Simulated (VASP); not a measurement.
Runs of VASP 6.6.1 on MgO. The structure is that of space group F-43m (No. 216), or close to it. The cells are those of the table. 

```tsv
task	level	potentials or basis	cell	k mesh	cutoff (eV)	smearing	second run	gap on the mesh (eV)	pressure (GPa)	relaxed volume (Å³/atom)
single point	LDA	VASP PAW LDA potentials, release 64 (Mg_sv, O)	a = 3.227 Å, angles 60.0°, 2 atoms	10 × 10 × 10	600	gaussian 0.01 eV	valence_matched	3.56	-3.5	-
single point	r2SCAN	VASP PAW PBE potentials, release 64 (Mg, O)	a = 3.227 Å, angles 60.0°, 2 atoms	10 × 10 × 10	520	gaussian 0.01 eV	-	4.32	-0.6	-
dielectric tensor	PBE	VASP PAW PBE potentials, release 64 (Mg, O)	a = 3.227 Å, angles 60.0°, 2 atoms	8 × 8 × 8	520	gaussian 0.01 eV	-	3.64	-	-
single point	PBE	VASP PAW PBE potentials, release 64 (Mg, O)	a = 3.227 Å, angles 60.0°, 2 atoms	6 × 6 × 6	520	gaussian 0.01 eV	-	3.64	3.5	-
dielectric tensor	r2SCAN	VASP PAW PBE potentials, release 64 (Mg, O)	a = 3.227 Å, angles 60.0°, 2 atoms	8 × 8 × 8	520	gaussian 0.01 eV	-	4.32	-	-
single point	LDA	VASP PAW LDA potentials, release 64 (Mg, O)	a = 3.227 Å, angles 60.0°, 2 atoms	10 × 10 × 10	520	gaussian 0.01 eV	-	3.55	(a)	-
single point	r2SCAN	VASP PAW PBE potentials, release 64 (Mg, O)	a = 3.227 Å, angles 60.0°, 2 atoms	8 × 8 × 8	520	fermi-dirac 0.02 eV	-	4.32	-0.6	-
single point	PBEsol	VASP PAW PBE potentials, release 64 (Mg, O)	a = 3.235 Å, angles 60.0°, 2 atoms	8 × 8 × 8	520	fermi-dirac 0.02 eV	-	3.49	-0.3	-
relaxation of cell and atoms	LDA	VASP PAW LDA potentials, release 64 (Mg_sv, O)	relaxed from a = 3.261 Å, angles 60.0°, 2 atoms	8 × 8 × 8	600	fermi-dirac 0.02 eV	valence_matched	3.73	0.0	11.54
single point	LDA	VASP PAW LDA potentials, release 64 (Mg, O)	a = 3.195 Å, angles 60.0°, 2 atoms	8 × 8 × 8	520	fermi-dirac 0.02 eV	-	(b)	-0.9	-
relaxation of cell and atoms	PBEsol	VASP PAW PBE potentials, release 64 (Mg, O)	relaxed from a = 3.261 Å, angles 60.0°, 2 atoms	8 × 8 × 8	600	fermi-dirac 0.02 eV	-	3.51	0.0	(c)
```

Alike in all rows: no spin polarisation.

**Question.** Estimate the missing entries.

**Answer.** (a) -4.7; (b) 3.72; (c) 11.93.

Caveats: the PAW data sets were made with another functional, which shifts forces and pressure a little (some runs); the cutoff is under 1.25 times the usual one of these potentials, so pressure, stress and relaxed cells hold a basis-set (Pulay) error (some runs).

The runs don't all hold the same shells in valence.

Follow-up:

There is a fault in the input of some of the VASP runs behind these results. With these potentials the plane-wave cutoff is too low for an accurate stress. An incomplete basis shows most in the stress, where it acts as a false pressure (Pulay stress), and so also in a relaxed cell. The usual choice for stresses is about 1.3 times the largest ENMAX.

Each run in the table below was done again with the change shown and all else as before. No other runs are compared here.

| run | change | quantity | first run | second run |
| --- | --- | --- | --- | --- |
| MgO, LDA, 10×10×10 mesh, Mg_sv | ENCUT 600 → 650 | pressure (GPa) | -3.46 | -3.77 |
| MgO, LDA, 8×8×8 mesh, Mg_sv | ENCUT 600 → 650 | relaxed volume per atom (Å³) | 11.54 | 11.52 |

As far as this setting goes, the second runs' values are the better ones. The other settings and the input cells are as before, and weren't tested. What the text above works out from the first values needs another look.

All runs used VASP 6.6.1, the later ones in a build with local bug fixes that don't change this comparison. The second runs took 9 s to 14 s each on one core of an Intel Xeon, on a shared host.

The runs were launched with `mpirun -np 1 vasp_std > vasp.out`.
